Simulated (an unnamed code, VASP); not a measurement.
# MoS2 in two plane-wave programs, part 2 of 2

Wanted: the spread between two codes on one cell, functional and k mesh. The cell is taken from a series of runs on this material, whose earlier steps may have relaxed, scaled, displaced or heated it; both programs get it as it stands.

VASP 6.6.1 and the unnamed code.

So far: Set-up; VASP: zone-centre phonons, PBEsol.

### Step 3. The unnamed code: zone-centre phonons, PBEsol

Level of this step: the unnamed code beside VASP: Kohn-Sham DFT, plane waves, PBEsol (unnamed code).

The unnamed code runs on its PAW soft_1 files.

The same cell, functional, mesh and smearing now go to the unnamed code, which takes its cutoff from its data sets.

The input, input.yaml:

```yaml
crystal:
  lattice:
    - [3.1127453568, 0.0, 0.0]
    - [-1.5563726784, 2.6957165545, 0.0]
    - [0.0, 0.0, 29.504]
  atoms:
    - { symbol: Mo, position: [0.0, 0.0, 0.3389370933] }
    - { symbol: S, position: [0.3333333333, 0.6666666667, 0.3933579843] }
    - { symbol: S, position: [0.6666666667, 0.3333333333, 0.2845162023] }
  periodic: [true, true, false]
kpoints:
  mp_grid: { grid: [18, 18, 1] }
hamiltonian:
  xc: pbesol
  pseudopotentials: { kind: paw, paw: { folder: soft_1 }, xc_functional: pbe }
scf:
  occupations: { method: methfessel_paxton, width: 0.2 }
output:
  eigenvalues: true
phonons:
  method: dfpt
  qmesh: [6, 6, 1]
  temperatures: { t_max: 1000, t_step: 50 }
  qpath:
    path:
      - [0.0, 0.0, 0.0]
      - [0.5, 0.0, 0.0]
      - [0.33333333, 0.33333333, 0.0]
      - [0.0, 0.0, 0.0]
    npoints: 10
```

The run is started by

```bash
dft run input.yaml --threads 4 --pin off --max-ram 16384MiB --backend cpu --events-out ev --progress --plain --runs-dir out
```

Numbers of over 12 decimals in the logs are rounded to 6 here.

The program printed:

```text
Warning: crystal.symmetry: narrowed to the stabiliser of the run's FFT grids — unitary ops 12 → 6. A phonons.method: dfpt run fills in the rows of the dynamical matrix that it does not solve by its symmetry operations, which is exact only for operations that map its FFT grids onto themselves: filled in by any other, the frequencies could depend on the order in which like atoms are typed, or, by more than the grids' own error, on where the crystal sits among the grids' points. Excluded: 6 operations. The run can therefore solve more perturbations, solve them on more k-points, or both, and cost more. [rest of the remark cut]
Engine: dft, aarch64-unknown-linux-gnu
Pseudopotentials: kind: paw
Pseudopotential: Mo, paw, valence charge 14, recommended cutoff 420 eV (normal), soft_1/Mo.paw
Pseudopotential: S, paw, valence charge 6, recommended cutoff 420 eV (normal), soft_1/S.paw
Functional definition: PBEsol
  exchange = pbesol_x
  correlation = pbesol_c
Crystal: 3 atoms, lattice volume = 247.570 Å³
Basis set: ecut = 420 eV, 4803 PW (Γ), exchange–correlation on 48×48×400 points (8 copies of the dense FFT grid, shifted against one another)
Bands: 17, of which v1, the nominal top of the filled ones, is band 13 counted from 1 (12 counted from 0)
Symmetry: 12 space group operations
k-points: 37 of 324 (irreducible under 6 space group operations, time reversal used)
Non-local potential: Mo, projectors of the file, l = 0: 3, l = 1: 2, l = 2: 2, l = 3: 1
Non-local potential: S, projectors of the file, l = 0: 2, l = 1: 2, l = 2: 1
PAW form: soft (Blöchl's): semilocal exchange-correlation on the pseudo side does not see the compensation charge
PAW frozen core: Mo, regenerated for the run's functional, and the local potential with it (the file was generated under x = pbe(κ = 0.804, μ = 0.219515), c = pbe(β = 0.066725))
PAW frozen core: S, regenerated for the run's functional, and the local potential with it (the file was generated under x = pbe(κ = 0.804, μ = 0.219515), c = pbe(β = 0.066725))
PAW one-centre angular grid: Mo, 590 points (default); XC on 64 Gauss nodes
PAW one-centre angular grid: S, 110 points (default); XC on 64 Gauss nodes
Initial density: superposition of atomic densities (neutral atoms: chi_scale 0, normalization atom)
Initial wavefunctions: pseudopotential atomic-orbital guess
Functional: x = pbesol(κ = 0.804, μ = 0.123457), c = pbesol(β = 0.046)
SCF iter   1: F=—  HF=-6670.801605 eV  |F-HF|=—  |Δ(HF+E_count)|=         —  Δρ=4.09e-2  dr2=6.62e0  ethr=3.10e-3  ⟨swp⟩=16.1  Hψ=6850  notcnv=0
preconditioner: auto → LDOS  [insulator: Δε(μ)=0.133 eV  Ē_g=8.832 eV  σ=0.200 eV  W_gap=0.51  n_scr=16 (ndim 8)  ℏωp=10.0 eV  f_vac=0.753  D(μ)=1.27/eV (n_scr^D=8)  ε∞_Penn≈2.3  β→1.0]
SCF iter   2: F=—  HF=-6669.841028 eV  |F-HF|=—  |Δ(HF+E_count)|=   9.61e-1  S|Δr|=    0.00e0  Δρ=2.74e-2  dr2=2.27e0  ethr=3.10e-3  ⟨swp⟩=4.6  Hψ=2270  notcnv=0
SCF iter   3: F=—  HF=-6669.341191 eV  |F-HF|=—  |Δ(HF+E_count)|=   5.00e-1  S|Δr|=    0.00e0  Δρ=5.30e-3  dr2=1.11e-1  ethr=3.10e-3  ⟨swp⟩=3.4  Hψ=1824  notcnv=0
SCF iter   4: F=—  HF=-6669.322735 eV  |F-HF|=—  |Δ(HF+E_count)|=   1.85e-2  S|Δr|=    0.00e0  Δρ=6.63e-4  dr2=2.10e-3  ethr=4.25e-4  ⟨swp⟩=3.4  Hψ=1527  notcnv=0
SCF iter   5: F=—  HF=-6669.322698 eV  |F-HF|=—  |Δ(HF+E_count)|=   3.65e-5  S|Δr|=    0.00e0  Δρ=2.26e-4  dr2=8.47e-5  ethr=8.07e-6  ⟨swp⟩=3.4  Hψ=1478  notcnv=0
SCF iter   6: F=—  HF=-6669.322736 eV  |F-HF|=—  |Δ(HF+E_count)|=   3.79e-5  S|Δr|=    0.00e0  Δρ=6.80e-5  dr2=7.19e-6  ethr=3.26e-7  ⟨swp⟩=4.1  Hψ=1628  notcnv=0
SCF iter   7: F=—  HF=-6669.322745 eV  |F-HF|=—  |Δ(HF+E_count)|=   8.25e-6  S|Δr|=    0.00e0  Δρ=1.21e-5  dr2=1.81e-7  ethr=2.76e-8  ⟨swp⟩=3.8  Hψ=1420  notcnv=0
SCF iter   8: F=—  HF=-6669.322617 eV  |F-HF|=—  |Δ(HF+E_count)|=   1.28e-4  S|Δr|=    0.00e0  Δρ=1.37e-6  dr2=2.76e-9  ethr=6.95e-10  ⟨swp⟩=3.5  Hψ=1480  notcnv=0
SCF iter   9: F=—  HF=-6669.322617 eV  |F-HF|=—  |Δ(HF+E_count)|=   1.14e-8  S|Δr|=    0.00e0  Δρ=3.54e-7  dr2=2.31e-10  ethr=1.06e-11  ⟨swp⟩=4.1  Hψ=1718  notcnv=0
SCF iter  10: F=—  HF=-6669.322617 eV  |F-HF|=—  |Δ(HF+E_count)|=   3.01e-9  S|Δr|=    0.00e0  Δρ=7.32e-8  dr2=2.02e-11  ethr=1.00e-12  ⟨swp⟩=2.8  Hψ=1127  notcnv=0
SCF iter  11: F=-6669.322617 eV  HF=-6669.322617 eV  |F-HF|=7.28e-12  |Δ(HF+E_count)|=  5.28e-10  S|Δr|=    0.00e0  Δρ=9.45e-9  dr2=1.34e-13  ethr=1.00e-12  ⟨swp⟩=15.3  Hψ=5720  notcnv=0
SCF 1 converged in 11 iterations: F = -6669.322617 eV  dr2 = 1.34e-13
  greatest PAW one-centre occupation: 0.999 electrons in one spin orbital (limit 2), on the Mo atom at site 0 (counted from 0), in its partial waves of l = 0
phonons: the bands overlap, so this run is a metal and interpolates without the dipole-dipole term. If the crystal is really an insulator or semiconductor, its LO-TO splitting is missing
NSCF: frozen V_eff on 37 k-points
NSCF: frozen V_eff on 91 k-points
DFPT response loops at q = (0, 0, 0) (fractional): preconditioner auto → none (partly filled bands, converged f_vac=0.759); β = 0.50; Broyden in place of MSR1
NSCF: frozen V_eff on 342 k-points
DFPT response loops at q = (0, 0.166667, 0) (fractional): mixed as the last ones told, above
NSCF: frozen V_eff on 342 k-points
DFPT response loops at q = (0, 0.333333, 0) (fractional): mixed as the last ones told, above
NSCF: frozen V_eff on 182 k-points
DFPT response loops at q = (0, -0.5, 0) (fractional): mixed as the last ones told, above
NSCF: frozen V_eff on 648 k-points
DFPT response loops at q = (0.166667, 0.166667, 0) (fractional): mixed as the last ones told, above
NSCF: frozen V_eff on 648 k-points
DFPT response loops at q = (0.166667, 0.333333, 0) (fractional): mixed as the last ones told, above
NSCF: frozen V_eff on 342 k-points
DFPT response loops at q = (0.333333, 0.333333, 0) (fractional): mixed as the last ones told, above
SCF converged after 11 iterations
Stability not checked: this state was not tested for a lower state beside it, because cold or Methfessel-Paxton smearing, or corrected tetrahedra, fill the levels in a way that the test cannot read (fill_not_monotonic; see scf.lower_state_search)
Free energy (F): -6669.322617 eV
Harris-Foulkes:  -6669.322617 eV  (|F-HF|=7.28e-12)
Internal energy: -6669.324386 eV  (E = F + TS)
E sigma→0 (E₀):  -6669.323059 eV
Entropy (-TS):   0.001769 eV (0.590 meV/atom)
Fermi energy:    -5.080398 eV
--- Per-component energies (eV) ---
  E_band       = -577.261584
  E_kinetic    = 634.210184
  E_local      = -44924.791004  (includes V_loc(G=0)·N_el)
  E_nonlocal   = 219.394439
  E_hartree    = 22029.206053
  E_xc         = -351.387825
  E_vxc        = -384.577165  (∫ρ·V_xc dr)
  E_paw        = -4338.679568  (= ΣΔE_a)
  E_vpaw       = -179.910206  (= ΣTr[D̂ρ^β])
  E_aug_tail   = 0.000042  (compensation charges beyond the density's cutoff)
  E_ewald      = 20062.390095
  E_core_change = 0.333199  (= ΣΔE_core)
  E_smearing   = 0.001769  (= −TS)
  E_closure    = 0.000000  (closes the sum)
  Σ components = -6669.322617   (vs F -6669.322617, Δ=0.00e0)
--- Band table (eV; the first three rows and the last of 37) ---
  k-point 0: bands = [... 9 lower, -8.2918, -6.3280, -5.9775, -5.9775, -5.0777, -5.0777, -1.7856, -1.7856]
  k-point 1: bands = [... 9 lower, -8.0356, -6.4138, -6.1843, -6.1731, -5.0125, -4.8957, -1.9778, -1.8162]
  k-point 2: bands = [... 9 lower, -7.7662, -6.9915, -6.5170, -6.2739, -4.9107, -4.5916, -2.3811, -1.8785]
  k-point 36: bands = [... 9 lower, -9.0611, -9.0611, -9.0369, -4.6910, -4.6910, -4.0407, -1.7791, -1.7791]
--- Phonons (Γ-DFPT): 6 representative perturbations + reference (Σ response iterations 28) ---
  ASR residual: 1.453e-5 → 0.000e0 eV/Å²; symmetrization residual: 5.907e-6 eV/Å²
  The last average, over the group as it would stand without the narrowing to the FFT grids, took up to 2.585e-6 eV/Å² of the zone centre's force constants
  ASR residual per site (eV/Å²): 5.31e-6 1.31e-5 1.45e-5
  Γ frequencies (cm⁻¹): 0.00 0.00 0.00 240.20 240.20 265.57 265.57 364.11 401.99
--- Phonons (arbitrary-q DFPT): 7 irreducible q on the 6×6×1 mesh ---
  q = [0.0000, 0.0000, 0.0000] (star 1, of the zone-centre solve; hermiticity 5.17e-7, symmetrization 5.69e-13, taken by the last average 1.13e-7): -0.00 0.00 0.00 240.20 240.20 265.57 265.57 364.11 401.99
  q = [0.0000, 0.1667, 0.0000] (star 6, 9 solved perturbations on 171 of 324 k-point pairs; hermiticity 6.50e-7, symmetrization 2.87e-10, taken by the last average 1.54e-7): 43.48 82.75 111.67 245.37 278.56 283.27 301.83 365.08 397.00
  q = [0.0000, 0.3333, 0.0000] (star 6, 9 solved perturbations on 171 of 324 k-point pairs; hermiticity 8.55e-7, symmetrization 3.96e-10, taken by the last average 2.23e-7): 53.09 117.98 121.41 264.73 288.23 312.58 323.59 353.91 378.39
  q = [0.0000, -0.5000, 0.0000] (star 3, 9 solved perturbations on 91 of 324 k-point pairs; hermiticity 4.68e-7, symmetrization 3.40e-10, taken by the last average 1.93e-7): -288.91 67.72 153.36 272.68 285.90 318.08 328.88 343.67 371.14
  q = [0.1667, 0.1667, 0.0000] (star 6, 6 solved perturbations in 1485 linear systems a pass and spin channel, the states on 324 of 324 k-point pairs; hermiticity 9.16e-7, symmetrization 4.32e-10, taken by the last average 1.32e-7): 95.18 119.23 127.50 250.13 277.92 307.63 317.59 362.42 367.26
  q = [0.1667, 0.3333, 0.0000] (star 12, 9 solved perturbations on 324 of 324 k-point pairs: no pair is spared here; hermiticity 7.32e-7, symmetrization 0.00e0, taken by the last average 2.38e-7): -203.13 85.96 142.54 270.25 294.14 319.81 334.20 339.68 359.38
  q = [0.3333, 0.3333, 0.0000] (star 2, 6 solved perturbations in 705 linear systems a pass and spin channel, the states on 171 of 324 k-point pairs; hermiticity 4.89e-7, symmetrization 2.27e-8, taken by the last average 1.60e-7): -162.48 -162.48 146.57 298.72 298.72 320.21 327.90 336.75 336.75
  sum rule: each row above includes the acoustic sum rule's correction from the zone centre's row sums; it moved no ω² by more than (0.35 cm⁻¹)²
  mesh force constants: q→R imaginary residual 2.86e-18; ASR residual 1.453e-5 → 0.000e0 eV/Å²; symmetrization residual 8.882e-15 eV/Å²
  interpolated dispersion: 31 rows × 9 modes
  density of states and harmonic sums: on the 24×24×1 q-mesh, interpolated from the force constants of a 6×6×1 supercell (no non-analytic term)
  largest difference from the sums on the solved wave vectors: F 1.36e-3 eV, S 7.67e-6 and C_V 4.52e-6 eV/K
  zero-point energy: 0.132907 eV/cell   skipped modes (ω ≤ 0): 43, of them read as no rigid motion or as one in doubt: 40 (6.580e-1 modes/cell left out, lowest -288.91 cm⁻¹)   left out of the sums: 7.37e-2 of the cell's modes: C_V's classical limit lies that fraction below 3 k_B per atom; for a crystal, a wire or a layer, F and S can be off by more, and a phonons.interpolated_qmesh denser along its periods is the remedy for the sampling
```

It took 23 min on 4 threads of Arm Neoverse V1, shared host; peak memory 2.9 GiB.

The column dr2 measures how far the density is from self-consistency, as an energy; F and HF (Harris–Foulkes) agree once it is small.

### Step 4. Side by side

Known differences besides the potentials themselves: the unnamed code cuts the interaction across the vacuum, VASP repeats the sheet with a dipole correction (LDIPOL); VASP's run holds the zone centre alone; the cutoff is 420 eV in the unnamed code and 500 eV in VASP; the unnamed code makes its cores anew for this functional, VASP keeps those of its PBE data sets. Total energies have different zeros and are not compared.

Compared:

| quantity | unnamed code | VASP | difference |
| --- | --- | --- | --- |
| frequency 1 of the sorted lists (cm⁻¹) | 0.0 | -250.1 | +250.1 |

That frequency is where the two lists differ most. Here are all the zone-centre modes by rising frequency (cm⁻¹; imaginary ones negative). Three are rigid translations and should lie at zero:

| program | modes |
| --- | --- |
| unnamed code | 0.0, 0.0, 0.0, 240.2, 240.2, 265.6, 265.6, 364.1, 402.0 |
| VASP | -250.1, -0.3, -0.3, 240.3, 240.3, 265.1, 265.1, 364.0, 443.4 |

Not compared: the zone-centre modes one by one (VASP has an acoustic mode far from zero). Where the cell holds vacuum, a pressure given here is an average over it and none of the material.

### Step 5. What came out

```
difference in frequency 1 of the sorted lists (zone-centre phonons, PBEsol) : 250 cm⁻¹
```

In words: The difference in frequency 1 of the sorted lists is 250 cm⁻¹ (zone-centre phonons, PBEsol). What causes the difference of the zone-centre phonons, PBEsol pair stays open here. How closely two codes agree says nothing of how well the functional describes the real material.

### A fault in the set-up: the dipole correction in a response run

The run discussed here is shown in an earlier part, not in this one.

The input of VASP's phonon run of MoS2 at PBEsol combines linear response (IBRION = 8) with the dipole correction (LDIPOL). VASP doesn't warn of that, but in this version the combination can spoil the modes that move atoms along the normal. The modes show it: a free slab can be moved in any direction at no cost, so three of them must be zero, yet only two lie within 10 cm⁻¹ of zero.

The rerun leaves the dipole correction out. Changes to INCAR:

```diff
-LDIPOL = .TRUE.
-IDIPOL = 3
-DIPOL = 0.5 0.5 0.339
-LVHAR = .TRUE.
-KPAR = 2
+KPAR = 4
```

KPAR shares the k points among the ranks. The runs side by side:

| run | LDIPOL |
| --- | --- |
| first run | on |
| rerun | off |
| finite displacements | on |

The modes in cm⁻¹, with imaginary ones negative and each column sorted, so that a row need not be the same vibration throughout:

| no. | first run | rerun | finite displacements | unnamed code, unchanged |
| --- | --- | --- | --- | --- |
| 1 | -250.1 | -0.4 | -0.4 | 0.0 |
| 2 | -0.3 | -0.3 | -0.4 | 0.0 |
| 3 | -0.3 | -0.3 | -0.2 | 0.0 |
| 4 | 240.3 | 240.3 | 240.2 | 240.2 |
| 5 | 240.3 | 240.3 | 240.2 | 240.2 |
| 6 | 265.1 | 265.1 | 265.1 | 265.6 |
| 7 | 265.1 | 265.1 | 265.1 | 265.6 |
| 8 | 364.0 | 363.6 | 363.6 | 364.1 |
| 9 | 443.4 | 402.0 | 402.0 | 402.0 |

Finite displacements (IBRION = 6) are an independent check, and do work with the dipole correction. Row by row, the rerun and that check differ by at most 0.2 cm⁻¹. The first run was on 2 MPI ranks of AMD EPYC 9B14 (Zen 4), shared host. The new runs used another build of VASP 6.6.1, on 4 MPI ranks of AMD EPYC (Zen 3) in a virtual machine, shared host.

Row by row, the first run and the rerun differ most at no. 1 (-250.1 against -0.4 cm⁻¹) and no. 9 (443.4 against 402.0 cm⁻¹). Row by row, the rerun and the unnamed code differ by at most 0.6 cm⁻¹. These values supersede the first ones. Other numbers and conclusions above still rest on the first settings, and may be off too.

[Lines on the potential files, build, host, timing and source positions are cut from VASP's logs without a mark.]

[Logs are printed without paths, hosts, clocks, repeated set-up lines and the standing remarks that a program may print on its own settings, such as how far it seeks lower states.]

[Hosts, paths, dates, database ids (printed as entryN), source tags and the programs' standing remarks are cut or masked in the printed files.]

[VASP runs that did not converge can be left out without a line of their own.]
